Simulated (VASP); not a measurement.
Set up this calculation in VASP 6.6.1, as the native input.

```
Task                   : single point
Functional             : PBE
Potentials or basis    : VASP PAW PBE potentials, release 64 (Zr_sv, O_h)
Cutoff                 : 1340 eV
k mesh                 : 2 × 2 × 2, shifted
Occupations            : gaussian, width 0.1 eV
Spin                   : no spin polarisation
Dipole correction      : no
Further INCAR settings : LREAL = Auto; ALGO = Normal; EDIFF = 1e-06; NBANDS = 101; ISYM = 0
```

The structure of Zr3O8 lies in POSCAR:

```
Zr3O8
1.0
    0.5885088447      4.8224168090      5.6947215518
    5.8757398182      0.4243622465      5.8588681501
    5.7577731508      4.8685967399      0.5423289138
Zr O
6 16
Direct
    1.0479661384      0.5120208482      0.5122380577
    0.0124302798      0.5132402935      1.0383577239
    0.9867212426     -0.0124661637      0.4641340089
    0.9511750836      0.9887797713     -0.0097129190
    0.5525857506      0.4970056028      0.4980222909
    0.4465707962      0.0037743177      0.0044673042
    0.0874873344      0.1979960203      0.0847468172
    0.1937224023      0.1045878119      0.7206492093
    0.0866015094      0.6158669173      0.1674618304
    0.1170110451      0.5915071751      0.6783403845
    0.5648821613      0.1315911323      0.0971127694
    0.5625435222      0.1851306442      0.5937530020
    0.6589862106      0.6527385883      0.1256083869
    0.6650203686      0.6006342720      0.6084861453
    0.4342622663      0.3691907431      0.4053947645
    0.4366070024      0.3156573925      0.9087492235
    0.3401730520      0.8480416898      0.3768794235
    0.3341382202      0.9001489518      0.8939984144
    0.9116866368      0.3027838603      0.4177452492
    0.8054159660      0.3962073819      0.7818555960
    0.9125470916      0.8849163828      0.3350403881
    0.8821604149      0.9092817158      0.8241625466
```

The input as run:

INCAR

```
SYSTEM = Zr3O8
ALGO = Normal
EDIFF = 1E-6
ENCUT = 1340
GGA = PE
GGA_COMPAT = .False.
ISIF = 2
ISMEAR = 0
ISYM = 0
LASPH = .True.
LCHARG = .False.
LREAL = Auto
LWAVE = .False.
NBANDS = 101
NELM = 120
PREC = Accurate
SIGMA = 0.1
```

KPOINTS

```
Automatic mesh
0
Gamma
  2 2 2
  0.5 0.5 0.5
```

Potentials or basis: VASP PAW PBE potentials, release 64 (Zr_sv, O_h).

Launch:

```bash
$ cat potpaw_PBE.64/Zr_sv/POTCAR potpaw_PBE.64/O_h/POTCAR > POTCAR
$ mpirun -np 1 vasp_std > vasp.out
```

Results of the run:

```
Pressure               : -7.6 GPa
Largest force          : 0.099 eV/Å
Band gap on the k mesh : 3.07 eV (least direct gap 3.16 eV)
```

Caveat: the k points lie up to 0.55 Å⁻¹ apart; a shifted mesh leaves out Γ, where band edges can lie.

It took 27 min on 1 thread of Intel(R) Xeon(R) Platinum 8488C (Sapphire Rapids) (shared host), peak memory 1.5 GiB.

Follow-up:

There is a fault in the input of the VASP run above. LREAL = Auto evaluates the projectors on a real-space grid. That approximation is meant to save time in large cells, and LREAL = .FALSE. avoids its error.

So the calculation was run again with this line in the INCAR, all else as before:

```
LREAL = .FALSE.
```

|  | first run | second run |
| --- | --- | --- |
| energy per atom, σ → 0 (eV) | -8.5307 | -8.4974 |
| pressure (GPa) | -7.56 | 0.02 |
| gap on the k mesh (eV) | 3.07 | 3.08 |
| largest force on an atom (eV/Å) | 0.099 | 0.049 |

With the change the pressure rises by 7.58 GPa and the energy per atom rises by 0.0333 eV. As far as this setting goes, the second run's values are the better ones. The other settings and the input cell are as before, and weren't tested.

Both runs used VASP 6.6.1, the later one in a build with local bug fixes that don't change this comparison. The second took 19 min on one core of an Intel Xeon Platinum 8259CL, on a shared host.
